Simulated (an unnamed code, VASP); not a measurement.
# Cross-check of Li between VASP and the unnamed code, part 2 of 2

Wanted: the spread between two codes on one cell, functional and k mesh. The cell is taken from a series of runs on this material, whose earlier steps may have relaxed, scaled, displaced or heated it; both programs get it as it stands.

VASP 6.6.1 and the unnamed code.

So far: Starting point; VASP: zone-centre phonons, PBE.

## (3) the unnamed code: zone-centre phonons, PBE

Level of this step: the unnamed code beside VASP: Kohn-Sham DFT, plane waves, PBE (unnamed code).

The unnamed code runs on its default PAW (the set named soft_2) files.

The same cell, functional, mesh and smearing now go to the unnamed code, which takes its cutoff from its data sets.

Input file input.yaml:

```yaml
crystal:
  lattice:
    - [2.9749506271, 0.0, 0.0]
    - [0.0, 2.9749506271, 0.0]
    - [0.0, 0.0, 32.4359833239]
  atoms:
    - { symbol: Li, position: [0.0, 0.0, 0.1864510301] }
    - { symbol: Li, position: [0.5, 0.5, 0.2541930028] }
    - { symbol: Li, position: [0.0, 0.0, 0.3219349755] }
  periodic: [true, true, false]
kpoints:
  mp_grid: { grid: [12, 12, 1] }
hamiltonian:
  xc: pbe
scf:
  occupations: { method: methfessel_paxton, width: 0.15 }
output:
  eigenvalues: true
phonons:
  method: dfpt
```

Run with:

```bash
dft run input.yaml --threads 8 --pin off --max-ram 14336MiB --backend cpu --events-out ev --progress --plain --runs-dir out
```

Numbers of over 12 decimals in the logs are rounded to 6 here.

Output:

```text
Warning: crystal.symmetry: narrowed to the stabiliser of the run's FFT grids — unitary ops 16 → 8. A phonons.method: dfpt run fills in the rows of the dynamical matrix that it does not solve by its symmetry operations, which is exact only for operations that map its FFT grids onto themselves: filled in by any other, the frequencies could depend on the order in which like atoms are typed, or, by more than the grids' own error, on where the crystal sits among the grids' points. Excluded: 8 operations. The run can therefore solve more perturbations, solve them on more k-points, or both, and cost more. [rest of the remark cut]
Engine: dft, x86_64-unknown-linux-gnu
Pseudopotentials: kind: paw
Pseudopotential: Li, paw, valence charge 3, recommended cutoff 420 eV (normal), Li.paw
Functional definition: PBE
  parameter kappa = 0.804
  parameter beta = 0.066725
  exchange = pbe_x(kappa = kappa, mu = beta*pi^2/3)
  correlation = pbe_c(beta = beta)
Crystal: 3 atoms, lattice volume = 287.069 Å³
Basis set: ecut = 420 eV, 5441 PW (Γ), exchange–correlation on 40×40×450 points (8 copies of the dense FFT grid, shifted against one another)
Bands: 9, of which v1, the nominal top of the filled ones, is band 5 counted from 1 (4 counted from 0)
Symmetry: 16 space group operations
k-points: 49 of 144 (irreducible under 2 space group operations, time reversal used)
Non-local potential: Li, projectors of the file, l = 0: 3, l = 1: 2, l = 2: 1
PAW form: soft (Blöchl's): semilocal exchange-correlation on the pseudo side does not see the compensation charge
PAW one-centre angular grid: Li, 110 points (default); XC on 64 Gauss nodes
Initial density: superposition of atomic densities (neutral atoms: chi_scale 0, normalization atom), corrected by the library's trained network
Initial wavefunctions: pseudopotential atomic-orbital guess
Functional: x = pbe(κ = 0.804, μ = 0.219515), c = pbe(β = 0.066725)
SCF iter   1: F=—  HF=-613.515826 eV  |F-HF|=—  |Δ(HF+E_count)|=         —  Δρ=6.39e-4  dr2=2.06e-2  ethr=1.77e-3  ⟨swp⟩=7.8  Hψ=4018  notcnv=0
preconditioner: auto → LDOS  [metal: Δε(μ)=0.110 eV  Ē_g=3.979 eV  σ=0.150 eV  W_gap=0.47  n_scr=14 (ndim 8)  ℏωp=3.8 eV  f_vac=0.699  D(μ)=1.84/eV (n_scr^D=10)  β→1.0]
SCF iter   2: F=—  HF=-613.513199 eV  |F-HF|=—  |Δ(HF+E_count)|=   2.63e-3  S|Δr|=    0.00e0  Δρ=3.03e-4  dr2=9.18e-4  ethr=2.28e-4  ⟨swp⟩=1.3  Hψ=864  notcnv=0
SCF iter   3: F=—  HF=-613.513785 eV  |F-HF|=—  |Δ(HF+E_count)|=   5.87e-4  S|Δr|=    0.00e0  Δρ=1.07e-4  dr2=3.34e-4  ethr=1.02e-5  ⟨swp⟩=1.7  Hψ=523  notcnv=0
SCF iter   4: F=—  HF=-613.513837 eV  |F-HF|=—  |Δ(HF+E_count)|=   5.18e-5  S|Δr|=    0.00e0  Δρ=3.26e-5  dr2=1.06e-5  ethr=3.72e-6  ⟨swp⟩=1.6  Hψ=474  notcnv=0
SCF iter   5: F=—  HF=-613.513846 eV  |F-HF|=—  |Δ(HF+E_count)|=   9.15e-6  S|Δr|=    0.00e0  Δρ=7.74e-6  dr2=5.85e-7  ethr=1.18e-7  ⟨swp⟩=1.8  Hψ=501  notcnv=0
SCF iter   6: F=—  HF=-613.513839 eV  |F-HF|=—  |Δ(HF+E_count)|=   6.95e-6  S|Δr|=    0.00e0  Δρ=1.00e-6  dr2=3.36e-9  ethr=6.50e-9  ⟨swp⟩=1.7  Hψ=483  notcnv=0
SCF iter   7: F=—  HF=-613.513839 eV  |F-HF|=—  |Δ(HF+E_count)|=   1.33e-8  S|Δr|=    0.00e0  Δρ=2.11e-7  dr2=1.31e-10  ethr=3.73e-11  ⟨swp⟩=2.5  Hψ=620  notcnv=0
SCF iter   8: F=-613.513839 eV  HF=-613.513839 eV  |F-HF|=6.06e-11  |Δ(HF+E_count)|=  8.86e-10  S|Δr|=    0.00e0  Δρ=3.00e-8  dr2=1.98e-12  ethr=1.00e-12  ⟨swp⟩=9.4  Hψ=2391  notcnv=0
SCF 1 converged in 8 iterations: F = -613.513839 eV  dr2 = 1.98e-12
  greatest PAW one-centre occupation: 1.000 electrons in one spin orbital (limit 2), on the Li atom at site 2 (counted from 0), in its partial waves of l = 0
DFPT response loops at Γ: preconditioner auto → none (partly filled bands, converged f_vac=0.693); β = 0.50; Broyden in place of MSR1
SCF converged after 8 iterations
Stability not checked: this state was not tested for a lower state beside it, because cold or Methfessel-Paxton smearing, or corrected tetrahedra, fill the levels in a way that the test cannot read (fill_not_monotonic; see scf.lower_state_search)
Free energy (F): -613.513839 eV
Harris-Foulkes:  -613.513839 eV  (|F-HF|=6.06e-11)
Internal energy: -613.512445 eV  (E = F + TS)
E sigma→0 (E₀):  -613.513491 eV
Entropy (-TS):   -0.001395 eV (-0.465 meV/atom)
Fermi energy:    -3.264907 eV
--- Per-component energies (eV) ---
  E_band       = -313.873066
  E_kinetic    = 63.101431
  E_local      = -5348.876198  (includes V_loc(G=0)·N_el)
  E_nonlocal   = -99.755373
  E_hartree    = 2573.813935
  E_xc         = -29.618496
  E_vxc        = -38.105757  (∫ρ·V_xc dr)
  E_paw        = -63.010176  (= ΣΔE_a)
  E_vpaw       = -37.865078  (= ΣTr[D̂ρ^β])
  E_aug_tail   = 0.000028  (compensation charges beyond the density's cutoff)
  E_ewald      = 2290.832404
  E_smearing   = -0.001395  (= −TS)
  E_closure    = -0.000000  (closes the sum)
  Σ components = -613.513839   (vs F -613.513839, Δ=0.00e0)
--- Band table (eV; the first three rows and the last of 49) ---
  k-point 0: bands = ["-50.2369", "-50.2367", "-49.6557", "-6.5372", "-5.3779", "-3.7229", "-2.5924", "-0.3459", "-0.1226"]
  k-point 1: bands = ["-50.2363", "-50.2362", "-49.6551", "-6.4502", "-5.2894", "-3.6244", "-2.4767", "-0.2397", "-0.0058"]
  k-point 2: bands = ["-50.2348", "-50.2347", "-49.6536", "-6.1896", "-5.0268", "-3.3360", "-2.1302", "0.0630", "0.3445"]
  k-point 48: bands = ["-50.2207", "-50.2207", "-49.6393", "-1.0751", "-1.0751", "0.3369", "0.3369", "1.5264", "1.8675"]
--- Phonons (Γ-DFPT): 6 representative perturbations + reference, on 49 of 144 k-points (Σ response iterations 23) ---
  ASR residual: 3.665e-5 → 0.000e0 eV/Å²; symmetrization residual: 2.234e-6 eV/Å²
  The last average, over the group as it would stand without the narrowing to the FFT grids, took up to 1.982e-6 eV/Å² of the zone centre's force constants
  ASR residual per site (eV/Å²): 3.67e-5 2.49e-5 3.60e-5
  Γ frequencies (cm⁻¹): 0.00 0.00 0.00 100.43 100.43 168.53 198.82 198.82 302.72
  non-analytic LO–TO correction: not included (Born effective charges unavailable; polar crystals: no LO–TO splitting at Γ)
```

The job ended after 7.4 s (8 threads of Intel Xeon Platinum 8488C (Sapphire Rapids), shared host; peak memory 0.9 GiB).

## (4) Differences

Known differences besides the potentials themselves: the unnamed code cuts the interaction across the vacuum, VASP repeats the sheet with a dipole correction (LDIPOL); the cutoff is 420 eV in the unnamed code and 750 eV in VASP. Total energies have different zeros and are not compared.

The two programs side by side:

```
                  quantity  unnamed  VASP  difference
optical mode 1 to 2 (cm⁻¹)   100.4  103.8     -3.22 %
     optical mode 3 (cm⁻¹)   168.5  169.4     -0.50 %
optical mode 4 to 5 (cm⁻¹)   198.8  200.7     -0.94 %
     optical mode 6 (cm⁻¹)   302.7  306.9     -1.35 %
```

Modes are paired by rising frequency, not by their patterns, so a pair may set unlike modes beside each other; they are those without the splitting of longitudinal modes. Where the cell holds vacuum, a pressure given here is an average over it and none of the material.

## (5) What came out

- r.m.s. difference of the optical zone-centre modes, each program's sorted by frequency (zone-centre phonons, PBE): 2.8 cm⁻¹
- difference in optical mode 1 to 2 (zone-centre phonons, PBE): -3.2 %

In words: The r.m.s. difference of the optical zone-centre modes, each program's sorted by frequency is 2.8 cm⁻¹ (zone-centre phonons, PBE). Among the rows given in per cent, the largest difference of the zone-centre phonons, PBE pair is in optical mode 1 to 2, -3.2 %. What causes the difference of the zone-centre phonons, PBE pair stays open here. Such differences can come from data sets, numerical settings and the points named under the comparisons, not from the functional's error against experiment.

## A fault in the set-up: the dipole correction in a response run

The main run discussed here is shown in an earlier part, not in this one.

The input of VASP's phonon run of Li at PBE combines linear response (IBRION = 8) with the dipole correction (LDIPOL). VASP doesn't warn of that, but in this version the combination can spoil the modes that move atoms along the normal. The modes show it: a free slab can be moved in any direction at no cost, so three of them must be zero, yet only two lie within 10 cm⁻¹ of zero.

The rerun leaves the dipole correction out. Changes to INCAR:

```diff
-LDIPOL = .TRUE.
-IDIPOL = 3
-DIPOL = 0.5 0.5 0.254
-LVHAR = .TRUE.
-KPAR = 2
+KPAR = 4
```

KPAR shares the k points among the ranks. The runs side by side:

| run | LDIPOL |
| --- | --- |
| first run | on |
| on the first run's build | off |
| rerun | off |
| finite displacements | on |

The modes in cm⁻¹, with imaginary ones negative and each column sorted, so that a row need not be the same vibration throughout:

| no. | first run | on the first run's build | rerun | finite displacements | unnamed code, unchanged |
| --- | --- | --- | --- | --- | --- |
| 1 | -13.1 | -5.7 | -1.0 | -0.2 | 0.0 |
| 2 | -0.5 | -0.5 | -0.6 | -0.1 | 0.0 |
| 3 | -0.5 | -0.5 | -0.6 | -0.1 | 0.0 |
| 4 | 103.8 | 103.8 | 103.6 | 103.4 | 100.4 |
| 5 | 103.8 | 103.8 | 103.6 | 103.4 | 100.4 |
| 6 | 169.4 | 169.6 | 169.6 | 169.8 | 168.5 |
| 7 | 200.7 | 200.7 | 200.6 | 199.3 | 198.8 |
| 8 | 200.7 | 200.7 | 200.6 | 199.3 | 198.8 |
| 9 | 306.9 | 310.4 | 303.7 | 302.7 | 302.7 |

Finite displacements (IBRION = 6) are an independent check, and do work with the dipole correction. Row by row, the rerun and that check differ by at most 1.3 cm⁻¹. On the first run's build of VASP, leaving the correction out isn't enough. That build's linear response has a second fault on this input, which the other build doesn't show. The first run was on 2 MPI ranks of Intel Xeon Platinum 8488C (Sapphire Rapids), shared host. The other new runs used another build of VASP 6.6.1, on 4 MPI ranks of AMD EPYC (Zen 3) in a virtual machine, shared host.

Row by row, the first run and the rerun differ most at no. 1 (-13.1 against -1.0 cm⁻¹). Row by row, the rerun and the unnamed code differ by at most 3.3 cm⁻¹. These values supersede the first ones. Other numbers and conclusions above still rest on the first settings, and may be off too.

[Lines on the potential files, build, host, timing and source positions are cut from VASP's logs without a mark.]

[Logs are printed without paths, hosts, clocks, repeated set-up lines and the standing remarks that a program may print on its own settings, such as how far it seeks lower states.]

[Hosts, paths, dates, database ids (printed as entryN), source tags and the programs' standing remarks are cut or masked in the printed files.]

[VASP runs that did not converge can be left out without a line of their own.]
